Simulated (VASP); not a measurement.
# MgC2 (P4_2/mnm) in VASP: a series of runs

MgC2 is run at these levels: PBE, revPBE+D4; tasks: single point.

Program: VASP 6.6.1. These are calculated values, not measurements. Logs are shortened: lines on timing, memory, paths and dates and some standing lists are left out, and cuts for length are marked.

## Step 1: The cell of the first run

The structure is tetragonal, space group P4_2/mnm (No. 136). Conventional cell: a = 3.951 Å, b = 3.951 Å, c = 5.087 Å, α = 90.00°, β = 90.00°, γ = 90.00°. Mg (site symmetry mmm) has 10 C at 2.17 to 2.86 Å within 2.9 Å. Within 1.7 Å of C (site symmetry m2m) lie 1 C at 1.26 Å.

## Step 2: Single point, PBE

The input, INCAR:

```
SYSTEM = MgC2
  PREC = Accurate
  ENCUT = 600
  EDIFF = 1E-6
  ISMEAR = -1
  SIGMA = 0.05
  LREAL = .FALSE.
  LASPH = .TRUE.
  NELM = 120
  ALGO = Normal
  ISIF = 2
  LWAVE = .FALSE.
  LCHARG = .TRUE.
  GGA = PE
  LELF = .TRUE.
  LVHAR = .TRUE.
  NBANDS = 27
  GGA_COMPAT = .FALSE.
```

The input, KPOINTS:

```
Automatic mesh
0
G
  5 5 5
  0 0 0
```

The input, POSCAR:

```
MgC2
1.0
    3.9507770000      0.0000000000      0.0000000000
    0.0000000000      3.9507770000      0.0000000000
    0.0000000000      0.0000000000      5.0868307800
Mg C
2 4
Direct
    0.0000000000      0.0000000000      0.5000000000
    0.5000000000      0.5000000000      0.0000000000
    0.3876550000      0.6123450000      0.5000000000
    0.1123450000      0.1123450000      0.0000000000
    0.6123450000      0.3876550000      0.5000000000
    0.8876550000      0.8876550000      0.0000000000
```

Potentials or basis: VASP PAW PBE potentials, release 64 (Mg_sv, C).

Started as:

```console
> cat potpaw_PBE.64/Mg_sv/POTCAR potpaw_PBE.64/C/POTCAR > POTCAR
> mpirun -np 1 vasp_std > vasp.out
```

OUTCAR:

```text
SYSTEM = MgC2
   PREC = Accurate
   ENCUT = 600
   EDIFF = 1E-6
   ISMEAR = -1
   LREAL = .FALSE.
   LASPH = .TRUE.
   NELM = 120
   ISIF = 2
   GGA = PE

 ion  position               nearest neighbor table
   1  0.000  0.000  0.500-   3 2.17   5 2.17
   2  0.500  0.500  0.000-   4 2.17   6 2.17
   3  0.388  0.612  0.500-   5 1.26   1 2.17
   4  0.112  0.112  0.000-   6 1.26   2 2.17
   5  0.612  0.388  0.500-   3 1.26   1 2.17
   6  0.888  0.888  0.000-   4 1.26   2 2.17

  LATTYP: Found a simple tetragonal cell.
 ALAT       =     3.9507770000
 C/A-ratio  =     1.2875519879

  Lattice vectors:

 A1 = (   3.9507770000,   0.0000000000,   0.0000000000)
 A2 = (   0.0000000000,   3.9507770000,   0.0000000000)
 A3 = (   0.0000000000,   0.0000000000,   5.0868307800)

Analysis of symmetry for initial positions (statically):
=====================================================================
 Subroutine PRICEL returns:
 Original cell was already a primitive cell.

 Routine SETGRP: Setting up the symmetry group for a
 simple tetragonal supercell.

 Subroutine GETGRP returns: Found 16 space group operations
 (whereof  8 operations were pure point group operations)
 out of a pool of 16 trial point group operations.

The static configuration has the point symmetry D_2h.
 The point group associated with its full space group is D_4h.

Analysis of symmetry for dynamics (positions and initial velocities):
=====================================================================
 Subroutine PRICEL returns:
 Original cell was already a primitive cell.

 Routine SETGRP: Setting up the symmetry group for a
 simple tetragonal supercell.

 Subroutine GETGRP returns: Found 16 space group operations
 (whereof  8 operations were pure point group operations)
 out of a pool of 16 trial point group operations.

The dynamic configuration has the point symmetry D_2h.
 The point group associated with its full space group is D_4h.

 Subroutine INISYM returns: Found 16 space group operations
 (whereof  8 operations are pure point group operations),
 and found     1 'primitive' translations

----------------------------------------------------------------------------------------

                                     Primitive cell

  volume of cell :      79.3985

  direct lattice vectors                    reciprocal lattice vectors
     3.950777000  0.000000000  0.000000000     0.253114767  0.000000000  0.000000000
     0.000000000  3.950777000  0.000000000     0.000000000  0.253114767  0.000000000
     0.000000000  0.000000000  5.086830780     0.000000000  0.000000000  0.196586056

  length of vectors
     3.950777000  3.950777000  5.086830780     0.253114767  0.253114767  0.196586056

  position of ions in fractional coordinates (direct lattice)
     0.000000000  0.000000000  0.500000000
     0.500000000  0.500000000  0.000000000
     0.387655000  0.612345000  0.500000000
     0.112345000  0.112345000  0.000000000
     0.612345000  0.387655000  0.500000000
     0.887655000  0.887655000  0.000000000

  ion indices of the primitive-cell ions
   primitive index   ion index
                 1           1
                 2           2
                 3           3
                 4           4
                 5           5
                 6           6

----------------------------------------------------------------------------------------

 KPOINTS: Automatic mesh

Automatic generation of k-mesh.
 Grid dimensions read from file:
 generate k-points for:    5    5    5

 Generating k-lattice:

  Cartesian coordinates                     Fractional coordinates (reciprocal lattice)
     0.050622953  0.000000000  0.000000000     0.200000000  0.000000000  0.000000000
     0.000000000  0.050622953  0.000000000     0.000000000  0.200000000  0.000000000
     0.000000000  0.000000000  0.039317211     0.000000000  0.000000000  0.200000000

  Length of vectors
     0.050622953  0.050622953  0.039317211

  Shift w.r.t. Gamma in fractional coordinates (k-lattice)
     0.000000000  0.000000000  0.000000000

 Subroutine IBZKPT returns following result:
 ===========================================

 Found     18 irreducible k-points:

 Following reciprocal coordinates:
            Coordinates               Weight
  0.000000  0.000000  0.000000      1.000000
  0.200000  0.000000  0.000000      4.000000
  0.400000  0.000000  0.000000      4.000000
  0.200000  0.200000  0.000000      4.000000
  0.400000  0.200000  0.000000      8.000000
  0.400000  0.400000  0.000000      4.000000
[... 10 lines left out ...]
  0.400000  0.200000  0.400000     16.000000
  0.400000  0.400000  0.400000      8.000000
   k-points           NKPTS =     18   k-points in BZ     NKDIM =     18   number of bands    NBANDS=     27
   number of dos      NEDOS =    301   number of ions     NIONS =      6
   total plane-waves  NPLWV =  43008
   dimension x,y,z NGX =    32 NGY =   32 NGZ =   42
   dimension x,y,z NGXF=    64 NGYF=   64 NGZF=   84
   ions per type =               2   4
   NGX,Y,Z   is equivalent  to a cutoff of  13.47, 13.47, 13.73 a.u.
   NGXF,Y,Z  is equivalent  to a cutoff of  26.93, 26.93, 27.45 a.u.
 SYSTEM =  MgC2
   PREC   = accura    normal or accurate (medium, high low for compatibility)
   ISTART =      0    job   : 0-new  1-cont  2-samecut
   ICHARG =      2    charge: 1-file 2-atom 10-const
   ISPIN  =      1    spin polarized calculation?
   LNONCOLLINEAR =      F non collinear calculations
   LSORBIT =      F    spin-orbit coupling
   LASPH  =      T    aspherical Exc in radial PAW
   ENCUT  =  600.0 eV  44.10 Ry    6.64 a.u.   7.89  7.89 10.16*2*pi/ulx,y,z
   NELM   =    120;   NELMIN=  2; NELMDL= -5     # of ELM steps
   EDIFF  = 0.1E-05   stopping-criterion for ELM
   LREAL  =      F    real-space projection
   EDIFFG = 0.1E-04   stopping-criterion for IOM
   NSW    =      0    number of steps for IOM
   IBRION =     -1    ionic relax: 0-MD 1-quasi-New 2-CG
   NFREE  =      0    steps in history (QN), initial steepest desc. (CG)
   ISIF   =      2    stress and relaxation
   ISYM   =      2    0-nonsym 1-usesym 2-fastsym
   POTIM  = 0.5000    time-step for ionic-motion
   TEBEG  =    0.0;   TEEND  =   0.0 temperature during run
   PSTRESS=    0.0 pullay stress
   NELECT =      36.0000    total number of electrons
   NUPDOWN=      -1.0000    fix difference up-down
   EMIN   =  10.00;   EMAX   =-10.00  energy-range for DOS
   EFERMI =   0.00;   METHOD = LEGACY
   ISMEAR =    -1;   SIGMA  =   0.05  broadening in eV -4-tet -1-fermi 0-gaus
   EFERMI_NEDOS =   21; number of points for ismear=-14 and -15
   IALGO  =     38    algorithm
   IMIX   =      4    mixing-type and parameters
     AMIX     =   0.40;   BMIX     =  1.00
     AMIX_MAG =   1.60;   BMIX_MAG =  1.00
  volume/ion in A,a.u.               =      13.23        89.30
  Fermi-wavevector in a.u.,A,eV,Ry     =   1.257684  2.376678 21.521276  1.581769
  Thomas-Fermi vector in A             =   2.391331
   LORBIT       =      0    0 simple, 1 ext, 2 COOP (PROOUT), +10 PAW based schemes
   GGA     = PE    functional components
   LHFCALC =     F    Hartree Fock is set to
   AEXX    =    0.0000 exact exchange contribution
   IVDW    =     0    specifies the selected vdW correction
   LEPSILON=     F    determine dielectric tensor
   LRPA    =     F    only Hartree local field effects (RPA)
 non-spin polarized calculation
  energy-cutoff  :      600.00
  volume of cell :       79.40
 maximum number of plane-waves:      2665
 NGX is ok and might be reduce to    32
   NGX = 15   NGY = 15   NGZ = 21

 number of electron      35.9999937 magnetization

 Free energy of the ion-electron system (eV)
  ---------------------------------------------------
  ext. energy  EPLUGINS =         0.00000000
  ---------------------------------------------------
  free energy    TOTEN  =       -37.40925323 eV

  energy without entropy =      -37.40925323  energy(sigma->0) =      -37.40925323

 E-fermi :   1.9201     XC(G=0):  -9.5688

 val. band max:        0.7749909802   @ k =   0.4000   0.4000   0.4000
 cond. band min:       3.5221175355   @ k =   0.0000   0.0000   0.0000
 fundamental gap:      2.7471265552
 Fermi energy:         1.9200986377

 k-point     1 :       0.0000    0.0000    0.0000
  band No.  band energies     occupation
      1     -72.7188      2.00000
      2     -72.7182      2.00000
      3     -39.5411      2.00000
      4     -39.5411      2.00000
      5     -39.5164      2.00000
      6     -39.5129      2.00000
[... 19 lines left out ...]
     26      11.7433      0.00000
     27      11.9948      0.00000

 k-point     2 :       0.2000    0.0000    0.0000
  band No.  band energies     occupation
      1     -72.7185      2.00000
      2     -72.7184      2.00000
      3     -39.5413      2.00000
      4     -39.5413      2.00000
      5     -39.5161      2.00000
      6     -39.5132      2.00000
[... 19 lines left out ...]
     26      11.0847      0.00000
     27      11.6736      0.00000

 k-point     3 :       0.4000    0.0000    0.0000
  band No.  band energies     occupation
      1     -72.7185      2.00000
      2     -72.7185      2.00000
      3     -39.5417      2.00000
      4     -39.5417      2.00000
      5     -39.5152      2.00000
      6     -39.5141      2.00000
[... 19 lines left out ...]
     26      10.9634      0.00000
     27      11.5507      0.00000

 k-point     4 :       0.2000    0.2000    0.0000
  band No.  band energies     occupation
      1     -72.7186      2.00000
      2     -72.7184      2.00000
      3     -39.5416      2.00000
      4     -39.5416      2.00000
      5     -39.5158      2.00000
      6     -39.5134      2.00000
[... 19 lines left out ...]
     26      11.5371      0.00000
     27      12.5963      0.00000

 k-point     5 :       0.4000    0.2000    0.0000
  band No.  band energies     occupation
      1     -72.7185      2.00000
      2     -72.7185      2.00000
      3     -39.5419      2.00000
      4     -39.5419      2.00000
      5     -39.5151      2.00000
      6     -39.5142      2.00000
[... 19 lines left out ...]
     26      11.8313      0.00000
     27      12.1788      0.00000

 k-point     6 :       0.4000    0.4000    0.0000
  band No.  band energies     occupation
      1     -72.7184      2.00000
      2     -72.7184      2.00000
      3     -39.5422      2.00000
      4     -39.5422      2.00000
      5     -39.5147      2.00000
      6     -39.5144      2.00000
[... 264 lines left out ...]
      1     -72.7185      2.00000
      2     -72.7184      2.00000
      3     -39.5417      2.00000
      4     -39.5417      2.00000
      5     -39.5148      2.00000
      6     -39.5145      2.00000
[... 19 lines left out ...]
     26      11.3222      0.00000
     27      11.9842      0.00000

 k-point    16 :       0.2000    0.2000    0.4000
  band No.  band energies     occupation
      1     -72.7185      2.00000
      2     -72.7184      2.00000
      3     -39.5416      2.00000
      4     -39.5415      2.00000
      5     -39.5151      2.00000
      6     -39.5143      2.00000
[... 19 lines left out ...]
     26      11.0289      0.00000
     27      11.9137      0.00000

 k-point    17 :       0.4000    0.2000    0.4000
  band No.  band energies     occupation
      1     -72.7185      2.00000
      2     -72.7184      2.00000
      3     -39.5419      2.00000
      4     -39.5419      2.00000
      5     -39.5148      2.00000
      6     -39.5145      2.00000
[... 19 lines left out ...]
     26      11.1370      0.00000
     27      12.2443      0.00000

 k-point    18 :       0.4000    0.4000    0.4000
  band No.  band energies     occupation
      1     -72.7185      2.00000
      2     -72.7184      2.00000
      3     -39.5423      2.00000
      4     -39.5422      2.00000
      5     -39.5146      2.00000
      6     -39.5145      2.00000
[... 19 lines left out ...]
     26      11.3228      0.00000
     27      11.5820      0.00000

------------------------ aborting loop because EDIFF is reached ----------------------------------------

  FORCE on cell =-STRESS in cart. coord.  units (eV):
  Direction    XX          YY          ZZ          XY          YZ          ZX
  --------------------------------------------------------------------------------------
  -------------------------------------------------------------------------------------
  Total       -0.5065785     -0.5065785     -1.0215474     -0.0000000      0.0000000      0.0000000
  in kB      -10.2222160    -10.2222160    -20.6137398     -0.0000000      0.0000000      0.0000000
  external PRESSURE =     -13.6860573 kB  Pullay stress =       0.0000000 kB

 VOLUME and BASIS-vectors are now :
 -----------------------------------------------------------------------------
  energy-cutoff  :      600.00
  volume of cell :       79.40
      direct lattice vectors                 reciprocal lattice vectors
     3.950777000  0.000000000  0.000000000     0.253114767  0.000000000  0.000000000
     0.000000000  3.950777000  0.000000000     0.000000000  0.253114767  0.000000000
     0.000000000  0.000000000  5.086830780     0.000000000  0.000000000  0.196586056

 POSITION                                       TOTAL-FORCE (eV/Angst)
 -----------------------------------------------------------------------------------
      0.00000      0.00000      2.54342        -0.000000     -0.000000      0.000000
      1.97539      1.97539      0.00000        -0.000000     -0.000000      0.000000
      1.53154      2.41924      2.54342        -0.014066      0.014066      0.000000
      0.44385      0.44385      0.00000         0.014066      0.014066      0.000000
      2.41924      1.53154      2.54342         0.014066     -0.014066      0.000000
      3.50693      3.50693      0.00000        -0.014066     -0.014066      0.000000
 -----------------------------------------------------------------------------------
    total drift:                                0.000000     -0.000000     -0.000000

  FREE ENERGIE OF THE ION-ELECTRON SYSTEM (eV)
  ---------------------------------------------------
  free  energy   TOTEN  =       -37.4092532264 eV

  energy  without entropy=      -37.4092532264  energy(sigma->0) =      -37.40925323
```

It took 18 s on 1 thread of Intel Xeon 6975P-C (Granite Rapids), shared host; peak memory 0.2 GiB.

Results:

```
Free energy            : -37.4093 eV
Pressure               : -1.4 GPa
Largest force          : 0.020 eV/Å
Band gap on the k mesh : 2.75 eV, indirect (least direct gap 3.04 eV)
```

Forces on the atoms (eV/Å):
```
Mg   0.000  0.000  0.000
Mg   0.000  0.000  0.000
C   -0.014  0.014  0.000
C    0.014  0.014  0.000
C    0.014 -0.014  0.000
C   -0.014 -0.014  0.000
```

Caveat: the cutoff is under 1.25 times the usual one of these potentials, so pressure, stress and relaxed cells hold a basis-set (Pulay) error.

[end of part 1 of 3]

A second look at the settings:

A setting needs another look in one of the VASP runs behind these results (MgC2, PBE, 5×5×5 mesh, Mg_sv). ENCUT = 600 eV leaves little margin over the default cutoff (ENMAX) of the Mg_sv potential. An incomplete basis shows most in the stress, where it acts as a false pressure (Pulay stress), and so also in a relaxed cell. The usual choice for stresses is about 1.3 times the largest ENMAX.

So the calculation was run again with this line in the INCAR, all else as before:

```
ENCUT = 650
```

|  | first run | second run |
| --- | --- | --- |
| pressure (GPa) | -1.37 | -1.55 |
| gap on the k mesh (eV) | 2.75 | 2.75 |
| largest force on an atom (eV/Å) | 0.020 | 0.020 |

Here the changes are small in absolute terms, which could only be known by checking.

Both runs used VASP 6.6.1, the later one in a build with local bug fixes that don't change this comparison. The second took 26 s on one core of an Intel Xeon 6975P-C, on a shared host.
